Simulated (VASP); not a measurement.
# EuDy with PBE + D4: from relaxation to properties, part 4 of 5

What structure does EuDy take at this level, and what are its properties? The cell is invented: it takes the structure of COD entry 1524574, DyHg (space group 221 there), with some of its atoms replaced by other elements, volume scaled by an estimate. It may not be a known or stable phase. Left out of this account: at least 5 further runs (self-consistent run: a volume scan without its fit; self-consistent run: a spoilt try).

VASP 6.6.1, plane waves and PAW; the level of theory is named at each step.

Still holding for the runs below: The magnetic state follows from one typed start and may not be the lowest. The k-mesh is coarse for a metal. Without U or exact exchange f electrons of an open shell on Dy and Eu come out too delocalised, which can shrink the cell and pin f bands at the Fermi level.

So far, moment of the cell, from the last line of the log (μB): step 2 (relaxing cell and atoms (PBE + D4)) -2.41; step 3 (second relaxation) -2.40; step 4 (single point with fields (PBE + D4)) -2.40. The relaxed cell has a = 4.097 Å (conventional setting).

The structure was built from a prototype and need not be the compound's stable phase.

### Step 5. Bands along the symmetry lines (PBE + D4)

Level of this step: PBE with D4, spin-polarised from a ferrimagnetic start; plane waves and PAW (Dy, Eu); invented cell (VASP).

Levels along the symmetry lines show where the bands peak and cross; KPOINTS_OPT computes them in the converged potential.

INCAR reads:

```
SYSTEM = EuDy
PREC = Accurate
ENCUT = 450
EDIFF = 1E-06
NELM = 100
ISMEAR = -1
SIGMA = 0.05
LREAL = .FALSE.
ALGO = Normal
GGA = PE
IVDW = 13
ISPIN = 2
MAGMOM = 4.535 -6.572
LMAXMIX = 6
LORBIT = 11
LWAVE = .FALSE.
LCHARG = .FALSE.
```

POSCAR reads:

```
EuDy
1.0
    4.0970101854      0.0000000000      0.0000000000
    0.0000000000      4.0970101854      0.0000000000
    0.0000000000      0.0000000000      4.0970101854
Dy Eu
1 1
Direct
    0.0000000000      0.0000000000      0.0000000000
    0.5000000000      0.5000000000      0.5000000000
```

KPOINTS reads:

```
Automatic mesh
0
Gamma
6 6 6
0 0 0
```

KPOINTS_OPT reads:

```
Line mode
16
Line-mode
Reciprocal
  0.00000000   0.00000000   0.00000000 GAMMA
  0.00000000   0.50000000   0.00000000 X

  0.00000000   0.50000000   0.00000000 X
  0.50000000   0.50000000   0.00000000 M

  0.50000000   0.50000000   0.00000000 M
  0.00000000   0.00000000   0.00000000 GAMMA

  0.00000000   0.00000000   0.00000000 GAMMA
  0.50000000   0.50000000   0.50000000 R

  0.50000000   0.50000000   0.50000000 R
  0.00000000   0.50000000   0.00000000 X

  0.50000000   0.50000000   0.00000000 M
  0.50000000   0.50000000   0.50000000 R
```

PAW data sets: Dy and Eu (PBE family, release 64).

The run is started by

```console
> mpirun -np 1 vasp_std
```

What it wrote:

```text
[... set-up lines as in an earlier step ...]
 entering main loop
       N       E                     dE             d eps       ncg     rms          rms(c)
DAV:   1     0.259456747772E+03    0.25946E+03   -0.11752E+04  2368   0.669E+03
DAV:   2     0.390848886589E+02   -0.22037E+03   -0.21283E+03  2771   0.453E+02
DAV:   3    -0.682906722187E+01   -0.45914E+02   -0.44634E+02  3142   0.249E+02
[... 24 lines left out ...]
DAV:  28    -0.188370255364E+02   -0.76548E-04   -0.58027E-04  2102   0.546E-02    0.108E+01
DAV:  29    -0.188369821601E+02    0.43376E-04   -0.31488E-04  2388   0.894E-02    0.104E+01
DAV:  30    -0.188369959655E+02   -0.13805E-04   -0.19060E-04  1807   0.309E-02    0.103E+01
[...]
DAV:  46    -0.188373507599E+02   -0.14178E-05   -0.15319E-05  1494   0.188E-02    0.223E+00
DAV:  47    -0.188373525350E+02   -0.17751E-05   -0.16416E-05  1473   0.212E-02    0.223E+00
DAV:  48    -0.188373561149E+02   -0.35799E-05   -0.16088E-05  1543   0.212E-02    0.219E+00
[... 3 lines left out ...]
DAV:  52    -0.188373951641E+02   -0.24418E-04   -0.49772E-05  3502   0.127E-01    0.509E-01
DAV:  53    -0.188373801025E+02    0.15062E-04   -0.74099E-05  3180   0.187E-01    0.397E-01
DAV:  54    -0.188373774228E+02    0.26797E-05   -0.31937E-05  3082   0.804E-02    0.238E-01
DAV:  55    -0.188373741024E+02    0.33204E-05   -0.14015E-05  2332   0.810E-02    0.119E-01
DAV:  56    -0.188373742299E+02   -0.12745E-06   -0.19206E-05  2487   0.654E-02    0.255E-02
DAV:  57    -0.188373751040E+02   -0.87414E-06   -0.81723E-06  1756   0.294E-02
 -----------------------------------------------------------------------------
|                                                                             |
|           W    W    AA    RRRRR   N    N  II  N    N   GGGG   !!!           |
|           W    W   A  A   R    R  NN   N  II  NN   N  G    G  !!!           |
|           W    W  A    A  R    R  N N  N  II  N N  N  G       !!!           |
|           W WW W  AAAAAA  RRRRR   N  N N  II  N  N N  G  GGG   !            |
|           WW  WW  A    A  R   R   N   NN  II  N   NN  G    G                |
|           W    W  A    A  R    R  N    N  II  N    N   GGGG   !!!           |
|                                                                             |
|     Your highest band is occupied at some k-points! Unless you are          |
|     performing a calculation for an insulator or semiconductor, without     |
|     unoccupied bands, you have included TOO FEW BANDS!! Please increase     |
|     the parameter NBANDS in file INCAR to ensure that the highest band      |
|     is unoccupied at all k-points. It is always recommended to include      |
|     a few unoccupied bands to accelerate the convergence of                 |
|     molecular-dynamics runs (even for insulators or semiconductors),        |
|     since the presence of unoccupied bands improves wavefunction            |
|     prediction and helps to suppress 'band-crossings'.                      |
|                                                                             |
 -----------------------------------------------------------------------------

   1 F= -.19293362E+02 E0= -.19229754E+02  d E =-.127215E+00  mag=    -2.4338
 Start KPOINTS_OPT (optional k-point list driver)
k-point batch [1-20\96]
       N       E                     dE             ncg
DAV:   1    -0.119412954663E+04   -0.10543E+05     2304
DAV:   2    -0.594967325803E+04   -0.47555E+04     2785
DAV:   3    -0.700332119567E+04   -0.10536E+04     3144
[... 17 lines left out ...]
DAV:  21    -0.717936011120E+04   -0.42239E-05     1904
DAV:  22    -0.717936011285E+04   -0.16565E-05     1825
DAV:  23    -0.717936011375E+04   -0.89933E-06     1753
[...]
k-point batch [81-96\96]
       N       E                     dE             ncg
DAV:   1     0.189105019683E+04   -0.20447E+05     1888
DAV:   2    -0.157549022911E+04   -0.34665E+04     2087
DAV:   3    -0.231055897221E+04   -0.73507E+03     2484
[... 21 lines left out ...]
DAV:  25    -0.244107793112E+04   -0.21570E-05     1408
DAV:  26    -0.244107793236E+04   -0.12414E-05     1408
DAV:  27    -0.244107793310E+04   -0.74173E-06     1408
```

Elapsed: 11 min, on 1 MPI rank of AMD EPYC 7R43, shared host; peak memory 0.21 GiB.

Parts of OUTCAR (step 5):

```text
   NELECT =      37.0000    total number of electrons

 E-fermi :   2.6566

 spin component 1
 k-point     1 :       0.0000    0.0000    0.0000
  band No.  band energies     occupation
    ...
     14      -0.6783      1.00000
     15      -0.6783      1.00000
     16      -0.2263      1.00000
     17       1.5727      1.00000
     18       1.5727      1.00000
     19       5.0858      0.00000
     20       5.0858      0.00000
     21       5.0858      0.00000
     22       6.8232      0.00000
     23       6.8243      0.00000

 k-point     2 :       0.1667    0.0000    0.0000
  band No.  band energies     occupation
    ...
     14      -0.6779      1.00000
     15      -0.6779      1.00000
     16      -0.2297      1.00000
     17       1.7861      1.00000
     18       1.8113      1.00000
     19       4.9420      0.00000
     20       4.9420      0.00000
     21       5.2263      0.00000
     22       6.2351      0.00000
     23       6.6556      0.00000

  DFT-D4 for vdW energy calculation

  Edisp (eV):   -0.45599

  Total      -0.13042    -0.13042    -0.13042    -0.00000     0.00000     0.00000
  in kB      -3.03851    -3.03851    -3.03851    -0.00000     0.00000     0.00000
  external pressure =       -3.04 kB  Pullay stress =        0.00 kB

  FREE ENERGIE OF THE ION-ELECTRON SYSTEM (eV)
  ---------------------------------------------------
  free  energy   TOTEN  =       -19.2933618149 eV

  energy  without entropy=      -19.1661471299  energy(sigma->0) =      -19.22975447

 magnetization (x)
# of ion       s       p       d       f       tot
--------------------------------------------------
    1        0.017  -0.067   0.036   4.552   4.538
    2       -0.000   0.100  -0.124  -6.558  -6.583
--------------------------------------------------
tot          0.016   0.033  -0.088  -2.006  -2.044

[... 9 parts as in an earlier step ...]

[... 14 further parts left out ...]
```

The run converged; its settings lie outside those of the reference runs, so its numbers are set aside.

Against the sound run on this cell (single point with fields (PBE + D4)) the energy at zero smearing moves by +55.9 meV an atom and the pressure by -0.10 GPa.

The fault: the highest band is occupied at some k-points, so NBANDS is too small.

### Step 6. Density of states (PBE + D4)

A density of states needs more k-points than a total energy, and tetrahedra (ISMEAR = -5) or a smearing that fits the mesh; LORBIT projects the states on the PAW spheres. The mesh is finer than in the run before.

INCAR: that of step 5 with these lines changed.

```diff
@@ -5,3 +5,3 @@
 NELM = 100
-ISMEAR = -1
+ISMEAR = -5
 SIGMA = 0.05
@@ -17 +17,2 @@
 LCHARG = .FALSE.
+NEDOS = 2001
```

POSCAR is that of step 5.

KPOINTS reads:

```
Automatic mesh
0
Gamma
8 8 8
0 0 0
```

The run is started by

```console
> mpirun -np 1 vasp_std
```

What it wrote:

```text
[... set-up lines as in an earlier step ...]
 entering main loop
       N       E                     dE             d eps       ncg     rms          rms(c)
DAV:   1     0.263996081692E+03    0.26400E+03   -0.11904E+04  4115   0.679E+03
DAV:   2     0.422300843439E+02   -0.22177E+03   -0.21505E+03  4673   0.453E+02
DAV:   3    -0.578504402560E+01   -0.48015E+02   -0.47049E+02  5323   0.250E+02
[... 24 lines left out ...]
DAV:  28    -0.187454544880E+02    0.51551E-04   -0.20222E-05  3749   0.449E-02    0.107E+01
DAV:  29    -0.187455207702E+02   -0.66282E-04   -0.87927E-06  3147   0.584E-02    0.100E+01
DAV:  30    -0.187454214242E+02    0.99346E-04   -0.26575E-05  4292   0.105E-01    0.918E+00
[...]
DAV:  35    -0.187453543998E+02   -0.78060E-04   -0.13540E-04  5529   0.135E-01    0.317E+00
DAV:  36    -0.187454665742E+02   -0.11217E-03   -0.77496E-05  4915   0.154E-01    0.297E+00
DAV:  37    -0.187454628329E+02    0.37413E-05   -0.59376E-05  6116   0.812E-02    0.294E+00
DAV:  38    -0.187454690403E+02   -0.62074E-05   -0.17179E-05  3897   0.251E-02    0.290E+00
DAV:  39    -0.187454705268E+02   -0.14865E-05   -0.89879E-06  3253   0.291E-02    0.279E+00
DAV:  40    -0.187454893225E+02   -0.18796E-04   -0.74231E-06  3442   0.360E-02    0.271E+00
DAV:  41    -0.187454977223E+02   -0.83998E-05   -0.88258E-06  3748   0.392E-02    0.267E+00
DAV:  42    -0.187454958092E+02    0.19131E-05   -0.27690E-05  5024   0.589E-02    0.266E+00
DAV:  43    -0.187455105588E+02   -0.14750E-04   -0.74721E-06  3433   0.309E-02    0.267E+00
DAV:  44    -0.187455239772E+02   -0.13418E-04   -0.19685E-06  2772   0.306E-02    0.270E+00
DAV:  45    -0.187455344399E+02   -0.10463E-04   -0.11815E-06  2697   0.326E-02    0.274E+00
DAV:  46    -0.187455345104E+02   -0.70456E-07   -0.74931E-07  2704   0.226E-02
   1 F= -.19201521E+02 E0= -.19201521E+02  d E =0.000000E+00  mag=    -2.5790
 -----------------------------------------------------------------------------
|                                                                             |
|           W    W    AA    RRRRR   N    N  II  N    N   GGGG   !!!           |
|           W    W   A  A   R    R  NN   N  II  NN   N  G    G  !!!           |
|           W    W  A    A  R    R  N N  N  II  N N  N  G       !!!           |
|           W WW W  AAAAAA  RRRRR   N  N N  II  N  N N  G  GGG   !            |
|           WW  WW  A    A  R   R   N   NN  II  N   NN  G    G                |
|           W    W  A    A  R    R  N    N  II  N    N   GGGG   !!!           |
|                                                                             |
|     Tetrahedron method does not include variations of the Fermi             |
|     occupations, so forces and stress will be inaccurate. We suggest        |
|     using a different smearing scheme ISMEAR = 1 or 2 for metals in         |
|     relaxations.                                                            |
|                                                                             |
 -----------------------------------------------------------------------------
```

Elapsed: 5.7 min, on 1 MPI rank; peak memory 0.22 GiB.

### A fault in the set-up: LASPH was left off

The main run discussed here is shown in an earlier part, not in this one.

The input of the cell relaxation of EuDy at PBE with D4 with 34.55 Å³ of cell an atom doesn't set LASPH, which is off by default. Inside the PAW spheres, exchange and correlation then miss part of what the density's non-spherical shape contributes. That usually matters most for d and f shells, such as those of Dy and Eu, and VASP doesn't warn of it.

The rerun turns LASPH on. Its thresholds are tighter too, and the first input is also run with tightened thresholds, to tell their effect from the setting's. Changes to INCAR:

```diff
-EDIFF = 1E-06
+EDIFF = 1E-08
-NELM = 100
+NELM = 300
-NSW = 60
+NSW = 200
-EDIFFG = -0.01
+EDIFFG = -0.0035
+KPAR = 2
+LASPH = .TRUE.
```

KPAR shares the k points among the ranks. Before and after:

| run | LASPH | lattice constant a (Å) | moment of the cell (μB) | wall time |
| --- | --- | --- | --- | --- |
| first run | off | 4.097 | 2.402 | 14 min |
| tighter thresholds | off | 4.095 | 2.401 | 4.6 min |
| rerun | on | 4.116 | 2.502 | 3.5 min |

The first run was on 1 MPI rank of AMD EPYC 7R43 (Zen 3), shared host. The new runs used another build of VASP 6.6.1, on 2 MPI ranks of AMD EPYC (Zen 4) in a virtual machine, shared host.

The same test was made on these other runs of the study:

| run | quantity | first | rerun | wall time, on various hosts |
| --- | --- | --- | --- | --- |
| PBE with D4 cell relaxation, first cell vector 4.073 Å, with tighter thresholds too in the rerun | moment of the cell (μB) | 2.407 | 2.499 | 8 min (1 rank) → 9 min (2 ranks) |

The lattice constant a goes from 4.097 to 4.116 Å (+0.5 %) and the moment of the cell goes from 2.402 to 2.502 μB (+4.2 %). An open f shell has many self-consistent states close together, and a small change of settings can tip a run from one into another. So part of these changes can be a change of state, and no run here is shown to hold the lowest.

### Correction: the electronic cycle stopped too early and LASPH was left off

The run discussed here is from an earlier part, so its input isn't shown above.

The electronic cycle of the run of EuDy at PBE with D4 ended like this:

```text
DAV:  68    -0.189200490399E+02   -0.13825E-04   -0.13315E-04  2690   0.527E-02    0.110E-01
DAV:  69    -0.189200466291E+02    0.24108E-05   -0.25284E-05  2282   0.670E-02    0.737E-02
DAV:  70    -0.189200464742E+02    0.15492E-06   -0.51138E-06  1942   0.340E-02
```

It met EDIFF = 1e-06 eV while the density's residual, rms(c) in the last column, was still 0.0074. EDIFF only tests the change in energy from one step to the next, and that can pause while the density is still moving.

The input of the same run doesn't set LASPH, which is off by default. Inside the PAW spheres, exchange and correlation then miss part of what the density's non-spherical shape contributes. That usually matters most for d and f shells, such as those of Dy and Eu, and VASP doesn't warn of it.

The rerun has a tighter EDIFF and turns LASPH on. Its thresholds are tighter too, and the first input is also run with tightened thresholds, to tell their effect from the setting's. Changes to INCAR:

```diff
-EDIFF = 1E-06
+EDIFF = 1E-09
-NELM = 100
+NELM = 300
+LASPH = .TRUE.
```

VASP rounds the bands to 24 for these ranks. The runs of the test:

| run | EDIFF (eV) | last rms(c) | LASPH | moment of the cell (μB) | wall time |
| --- | --- | --- | --- | --- | --- |
| first run | 1e-06 | 7.4e-03 | off | 2.406 | 5.5 min |
| tighter thresholds | 1e-08 | 1.2e-04 | off | 2.434 | 5.6 min |
| test | 1e-08 | 3.8e-04 | on | 2.486 | 4.7 min |
| rerun | 1e-09 | 1.8e-05 | on | 2.486 | 4.7 min |

The last step of the series changes these results by at most 0.001 μB, which is about how well the rerun is converged in these settings. The first run was on 1 MPI rank of AMD EPYC 7R43 (Zen 3), shared host. The new runs used another build of VASP 6.6.1, on 2 MPI ranks of AMD EPYC (Zen 3) in a virtual machine, shared host.

The moment of the cell goes from 2.406 to 2.486 μB (+3.3 %). An open f shell has many self-consistent states close together, and a small change of settings can tip a run from one into another. So part of these changes can be a change of state, and no run here is shown to hold the lowest.

### A check: too few bands and LASPH was left off

The log of the band run in step 5 has this warning:

```text
|     Your highest band is occupied at some k-points! Unless you are          |
|     performing a calculation for an insulator or semiconductor, without     |
|     unoccupied bands, you have included TOO FEW BANDS!! Please increase     |
|     the parameter NBANDS in file INCAR to ensure that the highest band      |
|     is unoccupied at all k-points. It is always recommended to include      |
|     a few unoccupied bands to accelerate the convergence of                 |
|     molecular-dynamics runs (even for insulators or semiconductors),        |
|     since the presence of unoccupied bands improves wavefunction            |
|     prediction and helps to suppress 'band-crossings'.                      |
```

With 23 bands, the top one's occupation isn't zero at some k points. With no empty band above it, the run can't tell whether further states should be occupied. If they should, the Fermi level and all that follows from it are off.

The input of the same run doesn't set LASPH, which is off by default. Inside the PAW spheres, exchange and correlation then miss part of what the density's non-spherical shape contributes. That usually matters most for d and f shells, such as those of Dy and Eu, and VASP doesn't warn of it.

The rerun has more bands and turns LASPH on. Changes to INCAR:

```diff
+KPAR = 2
+NBANDS = 40
+LASPH = .TRUE.
```

KPAR shares the k points among the ranks. The runs side by side:

| run | bands | LASPH | pressure (GPa) | largest atomic moment (μB) | wall time |
| --- | --- | --- | --- | --- | --- |
| first run | 23 | off | -0.30 | 6.583 | 11 min |
| the same again | 23 | off | -0.32 | 6.583 | 3.1 min |
| rerun | 40 | on | 0.22 | 6.584 | 5.3 min |

The warning on the bands is gone from the rerun's log. The first run was on 1 MPI rank of AMD EPYC 7R43 (Zen 3), shared host. The new runs used another build of VASP 6.6.1, on 2 MPI ranks of AMD EPYC (Zen 3) in a virtual machine, shared host.

The pressure goes from -0.30 to 0.22 GPa. An open f shell has many self-consistent states close together, and a small change of settings can tip a run from one into another. So part of these changes can be a change of state, and no run here is shown to hold the lowest.

The new values don't simply replace the first ones:

- PBE with D4 band run (step 5). Another new run of this study, on the same cell and mesh, lies 214 meV a cell lower, so this rerun isn't in the lowest state.

### A check: too few bands, the electronic cycle stopped too early and LASPH was left off

This part doesn't show the input or log of the run discussed here.

The log of the single point of EuDy at PBE with D4 with 33.01 Å³ of cell an atom has this warning:

```text
|     Your highest band is occupied at some k-points! Unless you are          |
|     performing a calculation for an insulator or semiconductor, without     |
|     unoccupied bands, you have included TOO FEW BANDS!! Please increase     |
|     the parameter NBANDS in file INCAR to ensure that the highest band      |
|     is unoccupied at all k-points. It is always recommended to include      |
|     a few unoccupied bands to accelerate the convergence of                 |
|     molecular-dynamics runs (even for insulators or semiconductors),        |
|     since the presence of unoccupied bands improves wavefunction            |
|     prediction and helps to suppress 'band-crossings'.                      |
```

With 23 bands, the top one's occupation isn't zero at some k points. With no empty band above it, the run can't tell whether further states should be occupied. If they should, the Fermi level and all that follows from it are off.

The electronic cycle of the same run ended like this:

```text
DAV:  52    -0.188074017573E+02    0.18123E-05   -0.56523E-05  2989   0.113E-01    0.396E-01
DAV:  53    -0.188074038419E+02   -0.20846E-05   -0.19226E-05  2340   0.802E-02    0.198E-01
DAV:  54    -0.188074029818E+02    0.86013E-06   -0.96841E-06  1805   0.576E-02
```

It met EDIFF = 1e-06 eV while the density's residual, rms(c) in the last column, was still 0.02. EDIFF only tests the change in energy from one step to the next, and that can pause while the density is still moving.

The input of the same run doesn't set LASPH, which is off by default. Inside the PAW spheres, exchange and correlation then miss part of what the density's non-spherical shape contributes. That usually matters most for d and f shells, such as those of Dy and Eu, and VASP doesn't warn of it.

The rerun has more bands, has a tighter EDIFF and turns LASPH on. Changes to INCAR:

```diff
-EDIFF = 1E-06
+EDIFF = 1E-09
-NELM = 100
+NELM = 300
+KPAR = 2
+NBANDS = 40
+LASPH = .TRUE.
```

KPAR shares the k points among the ranks. The runs side by side:

| run | bands | EDIFF (eV) | last rms(c) | LASPH | moment of the cell (μB) | wall time |
| --- | --- | --- | --- | --- | --- | --- |
| first run | 23 | 1e-06 | 2.0e-02 | off | 2.396 | 4.3 min |
| the same again | 23 | 1e-06 | 5.4e-03 | off | 2.395 | 94 s |
| test | 32 | 1e-08 | 1.0e-03 | on | 2.409 | 7.6 min |
| rerun | 40 | 1e-09 | 8.0e-06 | on | 2.441 | 7.4 min |

The warning on the bands is gone from the rerun's log. The first run was on 1 MPI rank of AMD EPYC 7R43 (Zen 3), shared host. The new runs used another build of VASP 6.6.1, on 2 MPI ranks of AMD EPYC (Zen 3) in a virtual machine, shared host.

The moment of the cell goes from 2.396 to 2.441 μB (+1.9 %).

The new values don't simply replace the first ones. The rerun ends 211 meV a cell below the test before it, so the two hold different electronic states, and their series shows no convergence.

(Continued in part 5 of 5.)

[Lines on the potential files, build, host, timing and source positions are cut from VASP's logs without a mark.]

[Logs are printed without paths, hosts, clocks, repeated set-up lines and the standing remarks that a program may print on its own settings, such as how far it seeks lower states.]

[Hosts, paths, dates, database ids (printed as entryN), source tags and the programs' standing remarks are cut or masked in the printed files.]

[In band tables of VASP the shares of atoms and orbitals are scaled to a sum of 1 inside the atoms' spheres.]
